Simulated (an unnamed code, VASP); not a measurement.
# Cross-check of TiAg (Ag-Ti stack, (111) layers) between VASP and the unnamed code, part 2 of 2

One calculation is typed for both programs; each brings its own data sets. How far apart do they land? Of the first pair: The structure shown is the start of the unnamed-code relaxation below; VASP solves that cell, so the two are compared at the walk's first step.

VASP 6.6.1 and the unnamed code.

So far. Step 4 (Comparison): The forces differ by 0.6 meV/Å r.m.s., which is 0.2 % of the r.m.s. force of 0.261 eV/Å (both taken over all components). Where the cell holds vacuum, a pressure given here is an average over it and none of the material. Step 5 (unnamed code: relaxation, PBEsol): This is the run of step 2 again, met here at its other cell.

## 6. VASP: single point, PBEsol, relaxed cell, pair 2

Level of this step: PBEsol; plane waves and PAW (Ag, Ti_sv) (VASP).

The same cell, functional, mesh and smearing now go to VASP, with its own data sets.

Input file INCAR:

```
SYSTEM = TiAg
PREC = Accurate
ENCUT = 400
EDIFF = 1E-06
NELM = 120
ISMEAR = 0
SIGMA = 0.1
LREAL = .FALSE.
ALGO = Normal
GGA = PS
NBANDS = 17
LASPH = .TRUE.
LORBIT = 11
LWAVE = .FALSE.
LCHARG = .FALSE.
ISIF = 2
LDIPOL = .TRUE.
IDIPOL = 3
DIPOL = 0.5 0.5 0.234
LVHAR = .TRUE.
GGA_COMPAT = .FALSE.
NELMDL = -8
KPAR = 2
```

Input file POSCAR:

```
TiAg
1.0
    2.7768005893      0.0000027427      0.0000000000
   -1.3884026699      2.4047784802      0.0000000000
    0.0000000000      0.0000000000     28.5726751719
Ag Ti
1 1
Direct
    0.0000000000      0.0000000000      0.1928845452
    0.3333333333      0.6666666667      0.2756169136
```

Input file KPOINTS:

```
Automatic mesh
0
Gamma
12 12 1
0 0 0
```

PAW data sets: Ag and Ti_sv (PBE family, release 64).

On the command line:

```
$ mpirun -np 2 vasp_std
```

Numbers of over 12 decimals in the logs are rounded to 6 here.

What it wrote:

```text
[banner, memory and clock lines left out]
running    2 mpi-ranks, on    1 nodes
[...]
[... a notice as in an earlier step ...]

 LDA part: xc-table for (Slater+PW92), standard interpolation
 POSCAR, INCAR and KPOINTS ok, starting setup
[...]
entering main loop
       N       E                     dE             d eps       ncg     rms          rms(c)
DAV:   1     0.129713883605E+03    0.12971E+03   -0.10024E+04   798   0.889E+02
DAV:   2     0.121126935421E+01   -0.12850E+03   -0.12644E+03   860   0.257E+02
DAV:   3    -0.111546453933E+02   -0.12366E+02   -0.12297E+02  1170   0.662E+01
DAV:   4    -0.115769807732E+02   -0.42234E+00   -0.42195E+00   722   0.122E+01
[...]
DAV:  26    -0.100566617531E+02   -0.76117E-05   -0.51633E-07   490   0.180E-03    0.281E-04
DAV:  27    -0.100566633838E+02   -0.16307E-05   -0.91826E-08   417   0.692E-04    0.214E-04
DAV:  28    -0.100566641120E+02   -0.72819E-06   -0.37723E-08   361   0.581E-04
   1 F= -.10056664E+02 E0= -.10045907E+02  d E =-.215137E-01
```

Parts of OUTCAR (step 6):

```text
  Total       -0.1623117     -0.1623117     -0.1376715      0.0000000     -0.0000000      0.0000000
  in kB       -1.3629802     -1.3629802     -1.1560686      0.0000000     -0.0000000      0.0000000
  external PRESSURE =      -1.2940096 kB  Pullay stress =       0.0000000 kB

 POSITION                                       TOTAL-FORCE (eV/Angst)
 -----------------------------------------------------------------------------------
      0.00000      0.00000      5.51123         0.000000     -0.000000      0.002273
     -0.00000      1.60319      7.87511        -0.000000      0.000000     -0.002273
 -----------------------------------------------------------------------------------
    total drift:                                0.000000      0.000000     -0.000391

  FREE ENERGIE OF THE ION-ELECTRON SYSTEM (eV)
  ---------------------------------------------------
  free  energy   TOTEN  =       -10.0566641120 eV

  energy  without entropy=      -10.0351504434  energy(sigma->0) =      -10.04590728

[... 1 part as in an earlier step ...]

[... 2 further parts left out ...]
[key lines of the parts left out:]
E-fermi :  -1.8982
```

The run ends at a pressure of -0.13 GPa, with forces up to 0.0023 eV/Å.

## 7. Differences

What differs besides the data sets and the points named for the pairs above, as far as they apply: the data sets hold 31 valence electrons in the unnamed code (on its PAW soft_1 files) and 23 in VASP. Total energies have different zeros and are not compared.

The largest component of a force difference here is 2 meV/Å. Where the cell holds vacuum, a pressure given here is an average over it and none of the material.

## 8. VASP: zone-centre phonons, PBEsol

Second derivatives magnify differences that forces hide, and they need a tight electronic threshold.

Changes to INCAR since step 6:

```diff
@@ -2,7 +2,7 @@
 PREC = Accurate
-ENCUT = 400
-EDIFF = 1E-06
+ENCUT = 500
+EDIFF = 1E-08
 NELM = 120
-ISMEAR = 0
-SIGMA = 0.1
+ISMEAR = 1
+SIGMA = 0.2
 LREAL = .FALSE.
@@ -20,2 +20,3 @@
 LVHAR = .TRUE.
+IBRION = 8
 GGA_COMPAT = .FALSE.
```

Input file POSCAR:

```
TiAg
1.0
    2.7756024234      0.0000027415      0.0000000000
   -1.3878035859      2.4037408387      0.0000000000
    0.0000000000      0.0000000000     28.5726751719
Ag Ti
1 1
Direct
    0.0000000000      0.0000000000      0.1928558357
    0.3333333333      0.6666666667      0.2756456231
```

Input file KPOINTS:

```
Automatic mesh
0
Gamma
6 6 1
0 0 0
```

On the command line:

```
$ mpirun -np 2 vasp_std
```

What it wrote:

```text
[... set-up lines as in an earlier step ...]
 entering main loop
       N       E                     dE             d eps       ncg     rms          rms(c)
DAV:   1     0.141054191990E+03    0.14105E+03   -0.10814E+04   294   0.104E+03
DAV:   2     0.184639465199E+01   -0.13921E+03   -0.13656E+03   304   0.269E+02
DAV:   3    -0.110007416471E+02   -0.12847E+02   -0.12617E+02   423   0.707E+01
DAV:   4    -0.115433141698E+02   -0.54257E+00   -0.54224E+00   287   0.139E+01
[...]
DAV:  30    -0.100358369616E+02   -0.38953E-07   -0.83048E-10   160   0.972E-05    0.149E-05
DAV:  31    -0.100358369832E+02   -0.21622E-07   -0.75849E-10   158   0.652E-05    0.106E-05
DAV:  32    -0.100358369864E+02   -0.31505E-08   -0.72944E-11   128   0.383E-05
   1 F= -.10035837E+02 E0= -.10037300E+02  d E =0.438800E-02
 Linear response reoptimize wavefunctions to high precision
DAV:   1    -0.100358369878E+02   -0.14443E-08   -0.20327E-12   142   0.231E-05
DAV:   2    -0.100358369879E+02   -0.10732E-09    0.55686E-11   125   0.904E-06
[...]
RMM:  16    -0.414911975918E+00   -0.14515E-06   -0.77199E-08  1739   0.497E-05    0.124E-06
RMM:  17    -0.414912005519E+00   -0.29601E-07   -0.17363E-08  1767   0.302E-05    0.498E-07
RMM:  18    -0.414912014351E+00   -0.88312E-08   -0.19099E-08  1488   0.186E-05    0.385E-07
 first order change of Fermi-energy   0.41866E-04
 force on displaced ion       2 direction 1 :  -0.511   0.000   0.001
 Linear response progress:
  Degree of freedom:   4/  4
       N       E                     dE             d eps       ncg     rms          rms(c)
RMM:   1    -0.985070569557E+00   -0.98507E+00    0.15083E+01   258   0.128E+02
RMM:   2    -0.103806118730E+01   -0.52991E-01   -0.31527E-01   417   0.415E+00    0.125E+00
RMM:   3    -0.131493032717E+01   -0.27687E+00   -0.43956E-01   441   0.386E+00    0.326E+00
RMM:   4    -0.953821055258E+00    0.36111E+00   -0.15417E-01   434   0.287E+00    0.252E-01
[...]
RMM:  24    -0.960811079261E+00   -0.34325E-06    0.19340E-09   526   0.133E-05    0.105E-06
RMM:  25    -0.960811131962E+00   -0.52702E-07   -0.27677E-10   546   0.695E-06    0.478E-07
RMM:  26    -0.960811141039E+00   -0.90763E-08    0.16380E-09   465   0.413E-06    0.421E-07
 first order change of Fermi-energy   0.31848E+01
 force on displaced ion       2 direction 3 :   0.000  -0.000 -38.435
 Linear response finished
```

Hardware: 2 MPI ranks of Intel Xeon Platinum 8488C (Sapphire Rapids), shared host.

From OUTCAR (step 8):

```text
  Total       -0.2994349     -0.2994349      0.0130212     -0.0000000      0.0000000      0.0000000
  in kB       -2.5166159     -2.5166159      0.1094369     -0.0000000      0.0000000      0.0000000
  external PRESSURE =      -1.6412650 kB  Pullay stress =       0.0000000 kB

 POSITION                                       TOTAL-FORCE (eV/Angst)
 -----------------------------------------------------------------------------------
      0.00000      0.00000      5.51041         0.000000      0.000000     -0.012124
     -0.00000      1.60249      7.87593        -0.000000     -0.000000      0.012124
 -----------------------------------------------------------------------------------
    total drift:                                0.000000     -0.000000      0.000361

[... 2 further parts left out ...]
```

Energies printed during the response cycles are not total energies of the cell.

## 9. The unnamed code: zone-centre phonons, PBEsol

The same cell, functional, mesh and smearing now go to the unnamed code, which takes its cutoff from its data sets.

The cell is taken from a series of runs on this material, whose earlier steps may have relaxed, scaled, displaced or heated it; both programs get it as it stands.

Input file input.yaml:

```yaml
crystal:
  lattice:
    - [2.7756024234, 2.7415e-06, 0.0]
    - [-1.3878035859, 2.4037408387, 0.0]
    - [0.0, 0.0, 28.5726751719]
  atoms:
    - { symbol: Ag, position: [0.0, 0.0, 0.1928558357] }
    - { symbol: Ti, position: [0.3333333333, 0.6666666667, 0.2756456231] }
  periodic: [true, true, false]
kpoints:
  mp_grid: { grid: [6, 6, 1] }
hamiltonian:
  xc: pbesol
  pseudopotentials: { kind: paw, paw: { folder: soft_1 }, xc_functional: pbe }
scf:
  occupations: { method: methfessel_paxton, width: 0.2 }
output:
  eigenvalues: true
phonons:
  method: dfpt
  qmesh: [2, 2, 1]
  temperatures: { t_max: 1000, t_step: 50 }
  qpath:
    path:
      - [0.0, 0.0, 0.0]
      - [0.5, 0.0, 0.0]
      - [0.33333333, 0.33333333, 0.0]
      - [0.0, 0.0, 0.0]
    npoints: 10
```

On the command line:

```
$ dft run input.yaml --threads 4 --pin off --max-ram 12288MiB --backend cpu --events-out ev --progress --plain --runs-dir out
```

What it wrote:

```text
[...]
Crystal: 2 atoms, lattice volume = 190.632 Å³
Basis set: ecut = 420 eV, 3767 PW (Γ), exchange–correlation on 40×40×384 points (8 copies of the dense FFT grid, shifted against one another)
Bands: 20, of which v1, the nominal top of the filled ones, is band 16 counted from 1 (15 counted from 0)
Symmetry: 6 space group operations
k-points: 7 of 36 (time reversal used)
[...]
largest difference from the sums on the solved wave vectors: F 1.00e-1 eV, S 1.43e-4 and C_V 4.33e-5 eV/K
  zero-point energy: 0.034977 eV/cell   skipped modes (ω ≤ 0): 72, of them read as no rigid motion or as one in doubt: 69 (9.985e-1 modes/cell left out, lowest -211.42 cm⁻¹)   left out of the sums: 1.67e-1 of the cell's modes: C_V's classical limit lies that fraction below 3 k_B per atom; for a crystal, a wire or a layer, F and S can be off by more, and a phonons.interpolated_qmesh denser along its periods is the remedy for the sampling
[key lines of the parts left out:]
SCF converged after 19 iterations
Free energy (F): -9994.584612 eV
Fermi energy:    -4.370636 eV
```

Elapsed: 33 s, on 4 threads of Arm Neoverse V1, shared host; peak memory 0.76 GiB.

## 10. Comparison

What differs besides the data sets and the points named for the pairs above, as far as they apply: VASP's run holds the zone centre alone; the data sets hold 31 valence electrons in the unnamed code (on its PAW soft_1 files) and 23 in VASP; the cutoff is 420 eV in the unnamed code and 500 eV in VASP. Total energies have different zeros and are not compared.

Both answers:

```
                              quantity  unnamed  VASP  difference
frequency 6 of the sorted lists (cm⁻¹)   169.4  468.5      -299.1
```

That frequency is where the two lists differ most. Here are all the zone-centre modes by rising frequency (cm⁻¹; imaginary ones negative). Three are rigid translations and should lie at zero:

| program | modes |
| --- | --- |
| unnamed code | 0.0, 0.0, 0.0, 65.7, 65.7, 169.4 |
| VASP | -270.6, -0.1, -0.1, 64.8, 64.8, 468.5 |

Not compared: the zone-centre modes one by one (VASP has an acoustic mode far from zero). Where the cell holds vacuum, a pressure given here is an average over it and none of the material.

## 11. What came out

```
r.m.s. force difference (single point, PBEsol, start cell, pair 1)          : 0.21 % of the r.m.s. force
r.m.s. force difference (single point, PBEsol, relaxed cell, pair 2)        : 1.4 meV/Å
difference in frequency 6 of the sorted lists (zone-centre phonons, PBEsol) : -299 cm⁻¹
```

In words: The r.m.s. force difference is 1.4 meV/Å (single point, PBEsol, relaxed cell, pair 2), within the 12 meV/Å picked in this series as the mark of a large difference. The data sets hold unlike numbers of valence electrons (31 in the unnamed code and 23 in VASP), so part of the differences may come from the potentials. What causes the difference of the zone-centre phonons, PBEsol pair stays open here. 1 further pair of this series is not shown here. Such differences can come from data sets, numerical settings and the points named under the comparisons, not from the functional's error against experiment.

## A fault in the set-up: the dipole correction in a response run

The input of VASP's phonon run in step 8 combines linear response (IBRION = 8) with the dipole correction (LDIPOL). VASP doesn't warn of that, but in this version the combination can spoil the modes that move atoms along the normal. The modes show it: a free slab can be moved in any direction at no cost, so three of them must be zero, yet only two lie within 10 cm⁻¹ of zero.

The rerun leaves the dipole correction out. Changes to INCAR:

```diff
-LDIPOL = .TRUE.
-IDIPOL = 3
-DIPOL = 0.5 0.5 0.234
-LVHAR = .TRUE.
```

The runs side by side:

| run | LDIPOL |
| --- | --- |
| first run | on |
| rerun | off |
| finite displacements | on |

The modes in cm⁻¹, with imaginary ones negative and each column sorted, so that a row need not be the same vibration throughout:

| no. | first run | rerun | finite displacements | unnamed code, unchanged |
| --- | --- | --- | --- | --- |
| 1 | -270.6 | -0.1 | -0.2 | 0.0 |
| 2 | -0.1 | -0.1 | -0.2 | 0.0 |
| 3 | -0.1 | -0.1 | 0.0 | 0.0 |
| 4 | 64.8 | 64.9 | 65.0 | 65.7 |
| 5 | 64.8 | 64.9 | 65.0 | 65.7 |
| 6 | 468.5 | 169.0 | 168.8 | 169.4 |

Finite displacements (IBRION = 6) are an independent check, and do work with the dipole correction. Row by row, the rerun and that check differ by at most 0.3 cm⁻¹. Differences are taken before rounding. The first run was on 2 MPI ranks of Intel Xeon Platinum 8488C (Sapphire Rapids), shared host. The new runs used another build of VASP 6.6.1, on 2 MPI ranks of AMD EPYC (Zen 3) in a virtual machine, shared host.

Row by row, the first run and the rerun differ most at no. 1 (-270.6 against -0.1 cm⁻¹) and no. 6 (468.5 against 169.0 cm⁻¹). Row by row, the rerun and the unnamed code differ by at most 0.9 cm⁻¹. These values supersede the first ones. Other numbers and conclusions above still rest on the first settings, and may be off too.

[Lines on the potential files, build, host, timing and source positions are cut from VASP's logs without a mark.]

[Logs are printed without paths, hosts, clocks, repeated set-up lines and the standing remarks that a program may print on its own settings, such as how far it seeks lower states.]

[Hosts, paths, dates, database ids (printed as entryN), source tags and the programs' standing remarks are cut or masked in the printed files.]

[VASP runs that did not converge can be left out without a line of their own.]
